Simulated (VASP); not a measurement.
Gd3PbC:

```
Gd Pb C
1.0
     5.78873    0.00000    0.00000
     0.00000    5.78873    0.00000
     0.00000    0.00000    5.78873
Gd Pb C
3 1 1
Direct
  0.00000 0.50000 0.50000
  0.50000 0.50000 0.00000
  0.50000 0.00000 0.50000
  0.50000 0.50000 0.50000
  0.00000 0.00000 0.00000
```

Base run:

| Property | Result |
| --- | --- |
| Program | VASP 6.6.1 |
| Functional | RPBE |
| Potentials or basis | VASP PAW PBE potentials, release 64 (Gd, Pb_d, C) |
| Cutoff | 520 eV |
| k mesh | 5 × 5 × 5 |
| Occupations | fermi-dirac, width 0.1 eV |
| Spin | collinear spin, ferromagnetic start |
| Starting moments | [9.1, 9.1, 9.1, 0.0, 0.0] μB |

Its results: pressure 1.8 GPa; net moment 20.98 μB per cell; site moments Gd +6.77; Pb -0.06; C -0.53 μB.

**Question.** The run is repeated on the same cell with these changes: functional from RPBE to PBEsol; further incar settings from ALGO = Normal; EDIFF = 1e-06; NBANDS = 48 to ALGO = Normal; EDIFF = 1e-07; NBANDS = 48. What comes out?

**Answer.** Pressure -1.0 GPa; net moment 20.92 μB per cell; site moments Gd +6.76; Pb -0.05; C -0.45 μB.

Caveats: the highest band isn't always empty, so the run may have too few bands; the PAW data sets were made with another functional, which shifts forces and pressure a little.

Wall times with 5 atoms in the input: RPBE single point, 18 min on one MPI rank of Intel Xeon Platinum 8488C (Sapphire Rapids); PBEsol single point, 30 min on one MPI rank of Intel Xeon Platinum 8259CL (Skylake/Cascade Lake). Launch command: `mpirun -np 1 vasp_std > vasp.out`. Each time covers all that its run computed. The hosts were shared, so the times are rough.

Checking the settings:

The output of the VASP runs behind these results holds a warning:

```
Your highest band is occupied at some k-points! Unless you are
performing a calculation for an insulator or semiconductor, without
unoccupied bands, you have included TOO FEW BANDS!! Please increase
the parameter NBANDS in file INCAR to ensure that the highest band
is unoccupied at all k-points. It is always recommended to include
a few unoccupied bands to accelerate the convergence of
molecular-dynamics runs (even for insulators or semiconductors),
since the presence of unoccupied bands improves wavefunction
prediction and helps to suppress 'band-crossings'.
```

With so few bands the highest one wasn't always empty. A run without an empty band can't tell whether further states should be occupied, and if they should, its results are off.

Each run in the table below was done again with the change shown and all else as before. The warning no longer appears.

| run | change | quantity | first run | second run |
| --- | --- | --- | --- | --- |
| Gd3PbC, PBEsol, 5×5×5 mesh | NBANDS 48 → 68 | size of the cell's net moment (μB) | 20.92 | 20.99 |
| Gd3PbC, RPBE, 5×5×5 mesh | NBANDS 48 → 68 | size of the cell's net moment (μB) | 20.98 | 21.04 |

As far as this setting goes, the second runs' values are the better ones. The other settings and the input cells are as before, and weren't tested. What the text above works out from the first values needs another look.

All runs used VASP 6.6.1, the later ones in a build with local bug fixes that don't change this comparison. The second runs took 15 min to 17 min each on one core of an Intel Xeon, on a shared host.
